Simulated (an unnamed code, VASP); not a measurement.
**SnBr2 in two plane-wave programs**

Aim: how closely do two programs agree when they are given the same cell, functional and k mesh? The cell is taken from a series of VASP runs on this material, whose earlier steps may have relaxed, scaled or displaced it; both programs get it as it stands. Other levels of theory on this material are compared in a session of their own.

Calculated with the unnamed code; plane waves, with VASP 6.6.1 beside it; single point at PBEsol.

## (1) Starting point

It takes space group P-3m1 (No. 164, trigonal). Conventional cell: a = 4.330 Å, b = 4.330 Å, c = 6.560 Å, α = 90.00°, β = 90.00°, γ = 120.00°. Nearest to Sn lie 6 Br at 2.99 Å. Nearest to Br lie 3 Sn at 2.99 Å. Farther neighbours and most contacts between anions are not listed.

Coordinates:

```cif
data_structure
_symmetry_space_group_name_H-M 'P-3m1'
_symmetry_Int_Tables_number 164
_cell_length_a 4.3298
_cell_length_b 4.3298
_cell_length_c 6.5599
_cell_angle_alpha 90.000
_cell_angle_beta 90.000
_cell_angle_gamma 120.000
_cell_volume 106.50
loop_
_atom_site_label
_atom_site_type_symbol
_atom_site_symmetry_multiplicity
_atom_site_Wyckoff_symbol
_atom_site_fract_x
_atom_site_fract_y
_atom_site_fract_z
_atom_site_occupancy
Sn1 Sn 1 b 0.00000 0.00000 0.50000 1
Br1 Br 2 d 0.66667 0.33333 0.25051 1
```

## (2) VASP: single point, PBEsol

A single point gives forces, pressure and levels at one fixed geometry, so differences don't come from the geometry; what else differs is listed under the comparison.

Lines of VASP's logs that name or quote its potential files are left out.

File INCAR:

```
SYSTEM = SnBr2
PREC = Accurate
ENCUT = 400
EDIFF = 1E-08
NELM = 100
ISMEAR = 0
SIGMA = 0.02
LREAL = .FALSE.
ALGO = Normal
GGA = PS
NBANDS = 20
LORBIT = 11
LWAVE = .FALSE.
LCHARG = .FALSE.
KPAR = 4
```

File POSCAR:

```
SnBr2
1.0
    4.3298098040      0.0000000000      0.0000000000
   -2.1649049020      3.7497252830      0.0000000000
    0.0000000000      0.0000000000      6.5599050000
Sn Br
1 2
Direct
    0.0000000000      0.0000000000      0.5000000000
    0.6666666670      0.3333333330      0.2505099440
    0.3333333330      0.6666666670      0.7494900560
```

File KPOINTS:

```
Automatic mesh
0
Gamma
8 8 4
0 0 0
```

File KPOINTS_OPT:

```
points round the band edges
26
Reciprocal
  0.3333333300   0.3333333300   0.5000000000 1
  0.0000000000   0.0000000000   0.5000000000 1
  0.3278204449   0.3360897725   0.5000000000 1
  0.3388462151   0.3305768875   0.5000000000 1
  0.3333333300   0.3285590315   0.5000000000 1
  0.3333333300   0.3381076285   0.5000000000 1
  0.3333333300   0.3333333300   0.4916476695 1
  0.3333333300   0.3333333300   0.5083523305 1
  0.3126600110   0.3436699895   0.5000000000 1
  0.3540066490   0.3229966705   0.5000000000 1
  0.3333333300   0.3154297106   0.5000000000 1
  0.3333333300   0.3512369494   0.5000000000 1
  0.3333333300   0.3333333300   0.4686787608 1
  0.3333333300   0.3333333300   0.5313212392 1
 -0.0055128851   0.0027564425   0.5000000000 1
  0.0055128851  -0.0027564425   0.5000000000 1
  0.0000000000  -0.0047742985   0.5000000000 1
  0.0000000000   0.0047742985   0.5000000000 1
  0.0000000000   0.0000000000   0.4916476695 1
  0.0000000000   0.0000000000   0.5083523305 1
 -0.0206733190   0.0103366595   0.5000000000 1
  0.0206733190  -0.0103366595   0.5000000000 1
  0.0000000000  -0.0179036194   0.5000000000 1
  0.0000000000   0.0179036194   0.5000000000 1
  0.0000000000   0.0000000000   0.4686787608 1
  0.0000000000   0.0000000000   0.5313212392 1
```

PAW data sets: Sn_d and Br (PBE family, release 64).

The run is started by

```bash
mpirun -np 4 vasp_std
```

Numbers of over 12 decimals in the logs are rounded to 6 here.

The log of the run:

```text
[banner, memory and clock lines left out]
running    4 mpi-ranks, on    1 nodes
 distrk:  each k-point on    1 cores,    4 groups
 distr:  one band on    1 cores,    1 groups

 POSCAR found type information on POSCAR SnBr
 POSCAR found :  2 types and       3 ions
|                                                                             |
|               ----> ADVICE to this user running VASP <----                  |
|                                                                             |
|     You enforced a specific xc type in the INCAR file but a different       |
|     [... a line on the potential file left out ...]
|     I HOPE YOU KNOW WHAT YOU ARE DOING!                                     |
|                                                                             |

 LDA part: xc-table for (Slater+PW92), standard interpolation
 POSCAR, INCAR and KPOINTS ok, starting setup
 FFT: planning ... GRIDC
 FFT: planning ... GRID_SOFT
 FFT: planning ... GRID
 WAVECAR not read
 entering main loop
       N       E                     dE             d eps       ncg     rms          rms(c)
DAV:   1     0.214135658185E+03    0.21414E+03   -0.11620E+04  1412   0.123E+03
DAV:   2     0.147524665955E+02   -0.19938E+03   -0.19127E+03  1608   0.315E+02
DAV:   3    -0.966917237493E+01   -0.24422E+02   -0.24154E+02  1708   0.113E+02
DAV:   4    -0.103990977633E+02   -0.72993E+00   -0.72886E+00  1600   0.232E+01
DAV:   5    -0.104166822243E+02   -0.17584E-01   -0.17583E-01  1776   0.364E+00    0.469E+00
DAV:   6    -0.101531630285E+02    0.26352E+00   -0.65692E-01  1872   0.501E+00    0.264E+00
DAV:   7    -0.101442131369E+02    0.89499E-02   -0.17928E-01  1792   0.208E+00    0.101E+00
DAV:   8    -0.101455928661E+02   -0.13797E-02   -0.21740E-02  1704   0.122E+00    0.136E-01
DAV:   9    -0.101456423524E+02   -0.49486E-04   -0.21964E-03  1592   0.332E-01    0.819E-02
DAV:  10    -0.101457841370E+02   -0.14178E-03   -0.27682E-04  1528   0.920E-02    0.369E-02
DAV:  11    -0.101458231007E+02   -0.38964E-04   -0.73975E-05  1588   0.577E-02    0.623E-03
DAV:  12    -0.101458246254E+02   -0.15246E-05   -0.90424E-06  1652   0.191E-02    0.353E-03
DAV:  13    -0.101458249648E+02   -0.33946E-06   -0.71969E-07  1784   0.467E-03    0.165E-03
DAV:  14    -0.101458252130E+02   -0.24818E-06   -0.47513E-07  1508   0.475E-03    0.630E-04
DAV:  15    -0.101458252263E+02   -0.13280E-07   -0.51625E-08  1656   0.159E-03    0.286E-04
DAV:  16    -0.101458252358E+02   -0.95561E-08   -0.64321E-09  1116   0.628E-04
   1 F= -.10145825E+02 E0= -.10145825E+02  d E =-.214676E-12
 Start KPOINTS_OPT (optional k-point list driver)
k-point batch [1-26\26]
       N       E                     dE             ncg
DAV:   1    -0.577840631814E+03   -0.14418E+05     1044
DAV:   2    -0.576812309794E+04   -0.51903E+04     1236
DAV:   3    -0.640408715490E+04   -0.63596E+03     1240
DAV:   4    -0.642540130037E+04   -0.21314E+02     1236
DAV:   5    -0.642594352931E+04   -0.54223E+00     1340
DAV:   6    -0.642595986969E+04   -0.16340E-01     1304
DAV:   7    -0.642596081058E+04   -0.94089E-03     1476
DAV:   8    -0.642596081657E+04   -0.59933E-05     1336
DAV:   9    -0.642596081683E+04   -0.25207E-06     1140
DAV:  10    -0.642596081684E+04   -0.13705E-07      808
DAV:  11    -0.642596081684E+04   -0.19354E-08      768
```

OUTCAR, selected parts (step 2):

```text
ion  position               nearest neighbor table
   1  0.000  0.000  0.500-   2 2.99   3 2.99   3 2.99   2 2.99   2 2.99   3 2.99
   2  0.667  0.333  0.251-   1 2.99   1 2.99   1 2.99
   3  0.333  0.667  0.749-   1 2.99   1 2.99   1 2.99

  LATTYP: Found a hexagonal cell.
 ALAT       =     4.3298098040
 C/A-ratio  =     1.5150561565

 Subroutine GETGRP returns: Found 12 space group operations
 (whereof 12 operations were pure point group operations)

The static configuration has the point symmetry D_3d.

 Found     35 irreducible k-points:

   k-points           NKPTS =     35   k-points in BZ     NKDIM =     35   number of bands    NBANDS=     20

   dimension x,y,z NGX =    28 NGY =   28 NGZ =   48
   dimension x,y,z NGXF=    56 NGYF=   56 NGZF=   96

   ENCUT  =  400.0 eV  29.40 Ry    5.42 a.u.   7.06  7.06 10.70*2*pi/ulx,y,z

   NELECT =      28.0000    total number of electrons

 k-points in reciprocal lattice and weights: Automatic mesh
   0.00000000  0.00000000  0.00000000       0.004
   0.12500000  0.00000000  0.00000000       0.023
   0.25000000  0.00000000  0.00000000       0.023
   0.37500000  0.00000000  0.00000000       0.023
   0.50000000  0.00000000  0.00000000       0.012
   0.12500000  0.12500000  0.00000000       0.023
   0.25000000  0.12500000  0.00000000       0.047
   0.37500000  0.12500000  0.00000000       0.047
   0.25000000  0.25000000  0.00000000       0.023
[...]
0.25000000  0.25000000  0.50000000       0.023
   0.37500000  0.25000000  0.50000000       0.023

 average (electrostatic) potential at core
       1-104.9038       2 -63.6634       3 -63.6634

 E-fermi :   1.2847

 k-point     1 :       0.0000    0.0000    0.0000
  band No.  band energies     occupation
    ...
     10      -0.6109      2.00000
     11      -0.5597      2.00000
     12      -0.5597      2.00000
     13      -0.1356      2.00000
     14       0.0848      2.00000
     15       3.2438      0.00000
     16       4.7371      0.00000
     17       4.7371      0.00000
     18       7.8838      0.00000
     19       9.4843      0.00000
    ...

 k-point     2 :       0.1250    0.0000    0.0000
  band No.  band energies     occupation
    ...
     10      -0.8943      2.00000
     11      -0.8114      2.00000
     12      -0.4074      2.00000
     13      -0.1445      2.00000
     14       0.6457      2.00000
     15       3.6266      0.00000
     16       4.4402      0.00000
     17       4.8631      0.00000
     18       8.3585      0.00000
     19       8.6363      0.00000
    ...

 k-point     3 :       0.2500    0.0000    0.0000
  band No.  band energies     occupation
    ...
     10      -1.2931      2.00000
     11      -1.2328      2.00000
     12      -0.3671      2.00000
     13      -0.2525      2.00000
     14       0.9864      2.00000
     15       3.8546      0.00000
     16       4.8357      0.00000
     17       5.1022      0.00000
     18       7.6360      0.00000
     19       8.7098      0.00000
    ...

  Total       -0.2707923     -0.2707923     -0.0920160      0.0000000     -0.0000000      0.0000000
  in kB       -4.0736252     -4.0736252     -1.3842291      0.0000000     -0.0000000      0.0000000
  external PRESSURE =      -3.1771598 kB  Pullay stress =       0.0000000 kB

  energy-cutoff  :      400.00
  volume of cell :      106.50
      direct lattice vectors                 reciprocal lattice vectors
     4.329809804  0.000000000  0.000000000     0.230957027  0.133343102  0.000000000
    -2.164904902  3.749725283  0.000000000     0.000000000  0.266686204  0.000000000
     0.000000000  0.000000000  6.559905000     0.000000000  0.000000000  0.152441232

 POSITION                                       TOTAL-FORCE (eV/Angst)
 -----------------------------------------------------------------------------------
      0.00000      0.00000      3.27995        -0.000000      0.000000     -0.000000
      2.16490      1.24991      1.64332         0.000000     -0.000000     -0.000045
     -0.00000      2.49982      4.91658        -0.000000      0.000000      0.000045
 -----------------------------------------------------------------------------------
    total drift:                               -0.000000     -0.000000      0.000000

  FREE ENERGIE OF THE ION-ELECTRON SYSTEM (eV)
  ---------------------------------------------------
  free  energy   TOTEN  =       -10.1458252358 eV

  energy  without entropy=      -10.1458252358  energy(sigma->0) =      -10.14582524

 total charge
# of ion       s       p       d       tot
------------------------------------------
    1        1.461   0.528   9.991  11.979
    2        1.611   3.191   0.013   4.815
    3        1.611   3.191   0.013   4.815
--------------------------------------------------
tot          4.683   6.911  10.016  21.609

[... 3 further parts left out ...]
```

The run ends at a pressure of -0.32 GPa.

## (3) the unnamed code: single point, PBEsol

The unnamed code runs on its default PAW (the set named soft_2) files.

The same cell, functional, mesh and smearing now go to the unnamed code, which takes its cutoff from its data sets.

File input.yaml:

```yaml
crystal:
  lattice:
    - [4.329809804, 0.0, 0.0]
    - [-2.164904902, 3.749725283, 0.0]
    - [0.0, 0.0, 6.559905]
  atoms:
    - { symbol: Sn, position: [0.0, 0.0, 0.5] }
    - { symbol: Br, position: [0.666666667, 0.333333333, 0.250509944] }
    - { symbol: Br, position: [0.333333333, 0.666666667, 0.749490056] }
hamiltonian:
  xc: pbesol
  pseudopotentials: { kind: paw }
kpoints:
  mp_grid: { grid: [8, 8, 4] }
scf:
  occupations: { method: gaussian, width: 0.02 }
  n_extra_bands: 4
output:
  forces: true
  stress: true
  eigenvalues: true
  write_density: true
  write_potential: true
  elf: true
  volumetric_format: npy
```

The run is started by

```bash
dft run input.yaml --threads 2 --pin off --max-ram 4608MiB --backend cpu --events-out ev --progress --plain --runs-dir out
```

The log of the run:

```text
scf.n_extra_bands = 4 over 14 filled bands (N_el = 28.0): the run solves 18 bands
Engine: dft, aarch64-unknown-linux-gnu
Pseudopotentials: kind: paw
Pseudopotential: Sn, paw, valence charge 14, recommended cutoff 420 eV (normal), Sn.paw
Pseudopotential: Br, paw, valence charge 7, recommended cutoff 420 eV (normal), Br.paw
Functional definition: PBEsol
  exchange = pbesol_x
  correlation = pbesol_c
Crystal: 3 atoms, lattice volume = 106.504 Å³
Basis set: ecut = 420 eV, 2055 PW (Γ), exchange–correlation on 60×60×90 points (8 copies of the dense FFT grid, shifted against one another)
Bands: 18, of which v1, the nominal top of the filled ones, is band 14 counted from 1 (13 counted from 0)
Symmetry: 12 space group operations
Space group: P-3m1 (ITA 164), of the structure as read, at distance tolerance 4.7e-5 Å
k-points: 35 of 256
Non-local potential: Sn, projectors of the file, l = 0: 2, l = 1: 2, l = 2: 2, l = 3: 2
Non-local potential: Br, projectors of the file, l = 0: 2, l = 1: 2, l = 2: 2
PAW form: soft (Blöchl's): semilocal exchange-correlation on the pseudo side does not see the compensation charge
PAW frozen core: Sn, regenerated for the run's functional, and the local potential with it (the file was generated under x = pbe(κ = 0.804, μ = 0.219515), c = pbe(β = 0.066725))
PAW frozen core: Br, regenerated for the run's functional, and the local potential with it (the file was generated under x = pbe(κ = 0.804, μ = 0.219515), c = pbe(β = 0.066725))
PAW one-centre angular grid: Sn, 590 points (default); XC on 64 Gauss nodes
PAW one-centre angular grid: Br, 110 points (default); XC on 64 Gauss nodes
Initial density: superposition of atomic densities (neutral atoms: chi_scale 0, normalization atom), corrected by the library's trained network
Initial wavefunctions: pseudopotential atomic-orbital guess
Functional: x = pbesol(κ = 0.804, μ = 0.123457), c = pbesol(β = 0.046)
SCF iter   1: F=—  HF=-11424.920225 eV  |F-HF|=—  |Δ(HF+E_count)|=         —  Δρ=2.05e-3  dr2=6.17e-3  ethr=1.77e-3  ⟨swp⟩=7.2  Hψ=3683  notcnv=0
preconditioner: auto → Resta (q_TF=auto, 2.184 Å⁻¹)  ε∞=3.6  [insulator: Δε(μ)=1.799 eV  Ē_g=9.549 eV  σ=0.020 eV  W_gap=1.00  n_scr=22 (ndim 8)  ℏωp=15.3 eV  f_vac=0.094  D(μ)=0.00/eV (n_scr^D=0)  ε∞_Penn≈3.6]
SCF iter   2: F=—  HF=-11424.917396 eV  |F-HF|=—  |Δ(HF+E_count)|=   2.83e-3  Δρ=1.11e-3  dr2=1.21e-3  ethr=2.20e-5  ⟨swp⟩=2.1  Hψ=1376  notcnv=0
SCF iter   3: F=—  HF=-11424.917316 eV  |F-HF|=—  |Δ(HF+E_count)|=   8.04e-5  Δρ=3.11e-4  dr2=7.91e-5  ethr=4.32e-6  ⟨swp⟩=2.0  Hψ=1256  notcnv=0
SCF iter   4: F=—  HF=-11424.917289 eV  |F-HF|=—  |Δ(HF+E_count)|=   2.67e-5  Δρ=1.22e-4  dr2=1.19e-5  ethr=2.82e-7  ⟨swp⟩=2.0  Hψ=1120  notcnv=0
SCF iter   5: F=—  HF=-11424.917299 eV  |F-HF|=—  |Δ(HF+E_count)|=   1.05e-5  Δρ=3.46e-5  dr2=1.26e-6  ethr=4.25e-8  ⟨swp⟩=2.0  Hψ=1120  notcnv=0
SCF iter   6: F=-11424.917299 eV  HF=-11424.917299 eV  |F-HF|=4.91e-8  |Δ(HF+E_count)|=   2.39e-7  Δρ=5.45e-6  dr2=5.56e-8  ethr=3.57e-10  ⟨swp⟩=8.9  Hψ=4838  notcnv=0
SCF 1 converged in 6 iterations: F = -11424.917299 eV  dr2 = 5.56e-8
  greatest PAW one-centre occupation: 0.993 electrons in one spin orbital (limit 2), on the Sn atom at site 0 (counted from 0), in its partial waves of l = 2
SCF converged after 6 iterations
Free energy (F): -11424.917299 eV
Harris-Foulkes:  -11424.917299 eV  (|F-HF|=4.91e-8)
Internal energy: -11424.917299 eV  (E = F + TS)
E sigma→0 (E₀):  -11424.917299 eV
Fermi energy:    4.020372 eV
--- Per-component energies (eV) ---
  E_band       = -212.781238
  E_kinetic    = 450.122304
  E_local      = -1982.462028  (includes V_loc(G=0)·N_el)
  E_nonlocal   = 109.602341
  E_hartree    = 941.388130
  E_xc         = -902.286615
  E_vxc        = -303.922456  (∫ρ·V_xc dr)
  E_paw        = -8465.305701  (= ΣΔE_a)
  E_vpaw       = -368.901854  (= ΣTr[D̂ρ^β])
  E_aug_tail   = -0.000001  (compensation charges beyond the density's cutoff)
  E_ewald      = -1576.445110
  E_core_change = 0.469380  (= ΣΔE_core)
  E_smearing   = -0.000000  (= −TS)
  E_closure    = 0.000000  (closes the sum)
  Σ components = -11424.917299   (vs F -11424.917299, Δ=0.00e0)
--- Forces (eV/Å), atoms counted from 1 ---
  atom   1  Sn     0.00000000    -0.00000000     0.00000000
  atom   2  Br     0.00000000     0.00000000     0.00551373
  atom   3  Br     0.00000000    -0.00000000    -0.00551373
  max |Σ_I F_I| component: 3.70e-17 eV/Å
--- Stress (GPa, compression-positive) ---
       -0.378274       0.000000       0.000000
       -0.000000      -0.378274       0.000000
        0.000000       0.000000      -0.105276
  P = ⅓ Tr σ = -0.2873 GPa (-2.873 kbar)
--- Band table (eV; the first three rows and the last of 35) ---
  k-point 0: bands = [... 10 lower, 1.3536, 1.3536, 1.7772, 1.9985, 5.1600, 6.6529, 6.6529, 9.7984]
  k-point 1: bands = [... 10 lower, 1.2540, 1.4116, 1.4116, 2.5678, 5.0536, 6.5937, 6.5937, 10.1220]
  k-point 2: bands = [... 10 lower, 1.2287, 1.4464, 1.4464, 2.8751, 4.9342, 6.5364, 6.5364, 10.6589]
  k-point 34: bands = [... 10 lower, 0.1262, 1.5428, 1.6008, 3.1061, 6.6557, 6.8232, 7.4438, 10.5088]
```

Run time: 5.3 s. Hardware: 2 threads of Arm Neoverse N1, shared host; peak memory 0.36 GiB.

The run ends at a pressure of -0.29 GPa, with forces up to 0.0055 eV/Å.

## (4) Side by side

Known differences besides the potentials themselves: the cutoff is 420 eV in the unnamed code and 400 eV in VASP; the unnamed code makes its cores anew for this functional, VASP keeps those of its PBE data sets; VASP leaves aspherical gradient terms in its spheres out (LASPH is not set), the unnamed code keeps them. Total energies have different zeros and are not compared.

The two programs side by side:

```
              quantity  unnamed  VASP  difference
        pressure (GPa)   -0.29  -0.32       +0.03
gap on the k mesh (eV)   1.828  1.752      +0.076
```

At this near-relaxed geometry the largest component of a force difference is 6 meV/Å. A gap on the mesh is an upper bound, since the band edges may lie between its points. The unnamed code's pressure holds a Pulay correction of 0.02 GPa; VASP's holds none.

## (5) Summary of results

```json
{
  "difference in gap on the k mesh (single point, PBEsol)": "0.076 eV"
}
```

What this shows: The difference in gap on the k mesh is 0.076 eV (single point, PBEsol), within the 0.08 eV picked in this series as the mark of a large difference. 6 further runs of this series are not shown here. Such differences can come from data sets, numerical settings and the points named under the comparisons, not from the functional's error against experiment.

## Rerun: two gaps read on unlike k points

Besides its 8×8×4 mesh, VASP's effective-mass run in step 2 was given 26 more k points in KPOINTS_OPT, and its gap of 1.752 eV was read over all of them. It found its valence top at (0.333, 0.333, 0.5), off the mesh. The unnamed code's gap is read on the mesh alone, so a comparison of the two mixes the programs' difference with one of sampling.

Below, "first run" is VASP's effective-mass run in step 2. The rerun leaves KPOINTS_OPT out, so that both programs see the same points.

Started by `mpirun -np 4 vasp_std`, the last run ends with:

```text
DAV:  14    -0.101458252125E+02   -0.24819E-06   -0.47513E-07  1508   0.475E-03    0.630E-04
DAV:  15    -0.101458252258E+02   -0.13282E-07   -0.51626E-08  1656   0.159E-03    0.286E-04
DAV:  16    -0.101458252353E+02   -0.95747E-08   -0.64367E-09  1116   0.628E-04
   1 F= -.10145825E+02 E0= -.10145825E+02  d E =-.214676E-12
```

The runs side by side:

| run | k mesh | extra k points | gap (eV) |
| --- | --- | --- | --- |
| first run | 8×8×4 | 26 | 1.752 |
| the same again | 8×8×4 | 26 | 1.752 |
| rerun | 8×8×4 | 0 | 1.825 |

The first run was on 4 MPI ranks of Intel Xeon 6975P-C (Granite Rapids), shared host. The later ones used another build of VASP 6.6.1, on AMD EPYC (Zen 3) in virtual machines on shared hosts.

On the mesh alone VASP's gap is 1.825 eV. The first run's 1.752 eV is the better estimate of the gap itself, since it saw more of the zone, but only the rerun's can be set beside the unnamed code's (differences are the unnamed code less VASP):

| gap (eV) | unnamed code | VASP, first | VASP, rerun | difference, first | difference, rerun |
| --- | --- | --- | --- | --- | --- |
| PBEsol effective-mass run (step 2) | 1.828 | 1.752 | 1.825 | +0.076 | +0.003 |

For this pair, the last column replaces the difference in the gap given above, and any verdict drawn from it.

[Lines on the potential files, build, host, timing and source positions are cut from VASP's logs without a mark.]

[Logs are printed without paths, hosts, clocks, repeated set-up lines and the standing remarks that a program may print on its own settings, such as how far it seeks lower states.]

[Hosts, paths, dates, database ids (printed as entryN), source tags and the programs' standing remarks are cut or masked in the printed files.]
